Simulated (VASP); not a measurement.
# Eu3Si (Pm-3m) in VASP: single point with PBE+D3(BJ)

Aim: the single point of Eu3Si with PBE+D3(BJ).

All numbers are computed with VASP 6.6.1; they aren't measurements. Logs are shortened: lines on timing, memory, paths and dates and some standing lists are left out, and cuts for length are marked.

## Step 1: The cell of the first run

Symmetry: Pm-3m, No. 221, cubic system. The conventional cell has a = 4.838 Å, b = 4.838 Å, c = 4.838 Å, α = 90.00°, β = 90.00°, γ = 90.00°. Eu (site symmetry 4/mmm) has 8 Eu at 3.42 Å and 4 Si at 3.42 Å within 4.5 Å. Si (site symmetry m-3m) has 12 Eu at 3.42 Å within 4.5 Å.

## Step 2: Single point, PBE+D3(BJ), collinear spin, ferromagnetic start

File INCAR:

```
ALGO = Normal
EDIFF = 1E-7
ENCUT = 520
GGA = PE
ISIF = 2
ISMEAR = 0
ISPIN = 2
IVDW = 12
LASPH = True
LCHARG = False
LMAXMIX = 6
LORBIT = 11
LREAL = False
LWAVE = False
MAGMOM = 7 7 7 0
NBANDS = 40
NELM = 150
PREC = Accurate
SIGMA = 0.05
```

File KPOINTS:

```
k-points
0
Gamma
  8 8 8
```

File POSCAR:

```
Eu3Si
1.0
    4.8379082843      0.0000000000      0.0000000000
    0.0000000000      4.8379082843      0.0000000000
    0.0000000000      0.0000000000      4.8379082843
Eu Si
3 1
Direct
    0.0000000000      0.5000000000      0.5000000000
    0.5000000000      0.5000000000      0.0000000000
    0.5000000000      0.0000000000      0.5000000000
    0.0000000000      0.0000000000      0.0000000000
```

Potentials or basis: VASP PAW PBE potentials, release 64 (Eu, Si).

On the command line:

```sh
> cat potpaw_PBE.64/Eu/POTCAR potpaw_PBE.64/Si/POTCAR > POTCAR
> mpirun -np 1 vasp_std > vasp.out
```

OUTCAR:

```text
EDIFF = 1E-7
   ENCUT = 520
   GGA = PE
   ISIF = 2
   ISMEAR = 0
   ISPIN = 2
   IVDW = 12
   LASPH = True
   LORBIT = 11
   LREAL = False
   NELM = 150
   PREC = Accurate
 IVDW          = 12

 ion  position               nearest neighbor table
   1  0.000  0.500  0.500-   2 3.42   3 3.42   2 3.42   3 3.42   2 3.42   3 3.42   2 3.42   3 3.42

   2  0.500  0.500  0.000-   1 3.42   3 3.42   1 3.42   3 3.42   3 3.42   3 3.42   1 3.42   1 3.42

   3  0.500  0.000  0.500-   1 3.42   2 3.42   2 3.42   1 3.42   2 3.42   2 3.42   1 3.42   1 3.42

   4  0.000  0.000  0.000-

  LATTYP: Found a simple cubic cell.
 ALAT       =     4.8379082843

  Lattice vectors:

 A1 = (   4.8379082843,   0.0000000000,   0.0000000000)
 A2 = (   0.0000000000,   4.8379082843,   0.0000000000)
 A3 = (   0.0000000000,   0.0000000000,   4.8379082843)

Analysis of symmetry for initial positions (statically):
=====================================================================
 Subroutine PRICEL returns:
 Original cell was already a primitive cell.

 Routine SETGRP: Setting up the symmetry group for a
 simple cubic supercell.

 Subroutine GETGRP returns: Found 48 space group operations
 (whereof 48 operations were pure point group operations)
 out of a pool of 48 trial point group operations.

The static configuration has the point symmetry O_h .

Analysis of symmetry for dynamics (positions and initial velocities):
=====================================================================
 Subroutine PRICEL returns:
 Original cell was already a primitive cell.

 Routine SETGRP: Setting up the symmetry group for a
 simple cubic supercell.

 Subroutine GETGRP returns: Found 48 space group operations
 (whereof 48 operations were pure point group operations)
 out of a pool of 48 trial point group operations.

The dynamic configuration has the point symmetry O_h .

Analysis of structural, dynamic, and magnetic symmetry:
=====================================================================
 Subroutine PRICEL returns:
 Original cell was already a primitive cell.

 Routine SETGRP: Setting up the symmetry group for a
 simple cubic supercell.

 Subroutine GETGRP returns: Found 48 space group operations
 (whereof 48 operations were pure point group operations)
 out of a pool of 48 trial point group operations.

The overall configuration has the point symmetry O_h .
[... 130 lines left out ...]
   AEXX    =    0.0000 exact exchange contribution
   IVDW    =    12    specifies the selected vdW correction
   LEPSILON=     F    determine dielectric tensor
   LRPA    =     F    only Hartree local field effects (RPA)
 spin polarized calculation
 Gauss-broadening in eV      SIGMA  =   0.05
  energy-cutoff  :      520.00
  volume of cell :      113.23
 maximum number of plane-waves:      3112
 NGX is ok and might be reduce to    36
   NGX = 17   NGY = 17   NGZ = 17

 number of electron      54.9999993 magnetization      21.6603192

 Free energy of the ion-electron system (eV)
  ---------------------------------------------------
  ext. energy  EPLUGINS =         0.00000000
  ---------------------------------------------------
  free energy    TOTEN  =       -40.76126486 eV

  energy without entropy =      -40.75821540  energy(sigma->0) =      -40.75974013

 E-fermi :   3.6922     XC(G=0): -10.0531

 val. band max:        3.6752293765   @ k =   0.2500   0.1250   0.1250
 cond. band min:       3.7019692023   @ k =   0.1250   0.0000   0.0000
 fundamental gap:      0.0267398259
 Fermi energy:         3.6921993207

 spin component 1

 k-point     1 :       0.0000    0.0000    0.0000
  band No.  band energies     occupation
      1     -37.8202      1.00000
      2     -37.6493      1.00000
      3     -37.6493      1.00000
      4     -17.0399      1.00000
      5     -17.0399      1.00000
      6     -17.0399      1.00000
[... 997 lines left out ...]
     38       3.4536      1.00000
     39       4.0630      0.00000

 [... further k-points ...]

 spin component 2

 k-point     1 :       0.0000    0.0000    0.0000
  band No.  band energies     occupation
      1     -34.7142      1.00000
      2     -34.5092      1.00000
      3     -34.5092      1.00000
      4     -14.7972      1.00000
      5     -14.7972      1.00000
      6     -14.7972      1.00000
[... 997 lines left out ...]
     38       8.1838      0.00000
     39       8.2111      0.00000

 [... further k-points ...]

 [bands above 39 left out]

------------------------ aborting loop because EDIFF is reached ----------------------------------------

 Edisp (eV)   -1.46541

 E8    (eV) :    -0.7679

  FORCE on cell =-STRESS in cart. coord.  units (eV):
  Direction    XX          YY          ZZ          XY          YZ          ZX
  --------------------------------------------------------------------------------------
  -------------------------------------------------------------------------------------
  Total      -1.65170    -1.65170    -1.65170     0.00000    -0.00000     0.00000
  in kB     -23.37061   -23.37061   -23.37061     0.00000    -0.00000     0.00000
  external pressure =      -23.37 kB  Pullay stress =        0.00 kB

 VOLUME and BASIS-vectors are now :
 -----------------------------------------------------------------------------
  energy-cutoff  :      520.00
  volume of cell :      113.23
      direct lattice vectors                 reciprocal lattice vectors
     4.837908284  0.000000000  0.000000000     0.206700901  0.000000000  0.000000000
     0.000000000  4.837908284  0.000000000     0.000000000  0.206700901  0.000000000
     0.000000000  0.000000000  4.837908284     0.000000000  0.000000000  0.206700901

 POSITION                                       TOTAL-FORCE (eV/Angst)
 -----------------------------------------------------------------------------------
      0.00000      2.41895      2.41895         0.000000      0.000000      0.000000
      2.41895      2.41895      0.00000         0.000000      0.000000      0.000000
      2.41895      0.00000      2.41895         0.000000      0.000000      0.000000
      0.00000      0.00000      0.00000         0.000000      0.000000      0.000000
 -----------------------------------------------------------------------------------
    total drift:                                0.000000      0.000000      0.000000

  FREE ENERGIE OF THE ION-ELECTRON SYSTEM (eV)
  ---------------------------------------------------
  free  energy   TOTEN  =       -42.2266753375 eV

  energy  without entropy=      -42.2236258762  energy(sigma->0) =      -42.22515061

 total charge

# of ion       s       p       d       f       tot
--------------------------------------------------
    1        2.073   5.707   0.458   6.576  14.813
    2        2.073   5.707   0.458   6.576  14.813
    3        2.073   5.707   0.458   6.576  14.813
    4        0.761   0.808   0.000   0.000   1.569
--------------------------------------------------
tot          6.979  17.928   1.373  19.729  46.009

 magnetization (x)

# of ion       s       p       d       f       tot
--------------------------------------------------
    1        0.010  -0.094   0.210   6.559   6.684
    2        0.010  -0.094   0.210   6.559   6.684
    3        0.010  -0.094   0.210   6.559   6.684
    4       -0.020  -0.091   0.000   0.000  -0.110
--------------------------------------------------
tot          0.009  -0.374   0.631  19.676  19.942
```

OSZICAR:

```text
N       E                     dE             d eps       ncg     rms          rms(c)
DAV:   1     0.550215179547E+03    0.55022E+03   -0.17807E+04  7392   0.592E+03
DAV:   2     0.145694209341E+03   -0.40452E+03   -0.33691E+03  8488   0.539E+02
DAV:   3    -0.482048628648E+01   -0.15051E+03   -0.14549E+03  8936   0.312E+02
[... 23 lines left out ...]
DAV:  27    -0.407612637340E+02   -0.65850E-06   -0.65166E-06  7640   0.140E-02    0.114E-02
DAV:  28    -0.407612642310E+02   -0.49696E-06   -0.46882E-06  8392   0.188E-02    0.849E-03
DAV:  29    -0.407612645332E+02   -0.30221E-06   -0.31391E-06  7128   0.118E-02    0.771E-03
DAV:  30    -0.407612646796E+02   -0.14641E-06   -0.17962E-06  6952   0.102E-02    0.862E-04
DAV:  31    -0.407612647898E+02   -0.11023E-06   -0.10928E-06  6768   0.642E-03    0.150E-03
DAV:  32    -0.407612648646E+02   -0.74802E-07   -0.66278E-07  6536   0.526E-03
   1 F= -.42226675E+02 E0= -.42225151E+02  d E =-.304946E-02  mag=    21.6603
```

It took 9 min on 1 thread of AMD EPYC 9R45 (Zen 5), shared host; peak memory 0.39 GiB.

What came out:

| Item | Value |
| --- | --- |
| Free energy | -42.2267 eV |
| Pressure | -2.3 GPa |
| Net moment | 21.66 μB per cell |
| Site moments | Eu +6.68; Si -0.11 μB |
| Valence electrons inside the program's atomic spheres | Eu 14.81; Si 1.57 |
| Dispersion energy per atom | -0.366 eV |

Caveat: the highest band isn't always empty, so the run may have too few bands; spin-orbit coupling is left out, which moves the levels of the heavy elements; semilocal functionals describe open f shells poorly, which spoils levels, moments and volumes. The state reached can hang on the start; a lower one may exist.

In VASP's log, the TOTEN of an electronic step leaves out the dispersion correction, which the final TOTEN includes.

A closer look at the VASP input:

The output of the VASP run above holds a warning:

```
Your highest band is occupied at some k-points! Unless you are
performing a calculation for an insulator or semiconductor, without
unoccupied bands, you have included TOO FEW BANDS!! Please increase
the parameter NBANDS in file INCAR to ensure that the highest band
is unoccupied at all k-points. It is always recommended to include
a few unoccupied bands to accelerate the convergence of
molecular-dynamics runs (even for insulators or semiconductors),
since the presence of unoccupied bands improves wavefunction
prediction and helps to suppress 'band-crossings'.
```

With 40 bands the highest one wasn't always empty. A run without an empty band can't tell whether further states should be occupied, and if they should, its results are off.

The run was repeated with this line in the INCAR, and nothing else changed:

```
NBANDS = 56
```

The warning no longer appears.

|  | first run | second run |
| --- | --- | --- |
| energy per atom, σ → 0 (eV) | -10.5563 | -10.5563 |
| pressure (GPa) | -2.34 | -2.34 |
| size of the cell's net moment (μB) | 21.66 | 21.66 |

Here the values hardly move, which could only be known by checking.

Both runs used VASP 6.6.1, the later one in a build with local bug fixes. The second took 7.7 min on one core of an Intel Xeon 6975P-C, on a shared host.
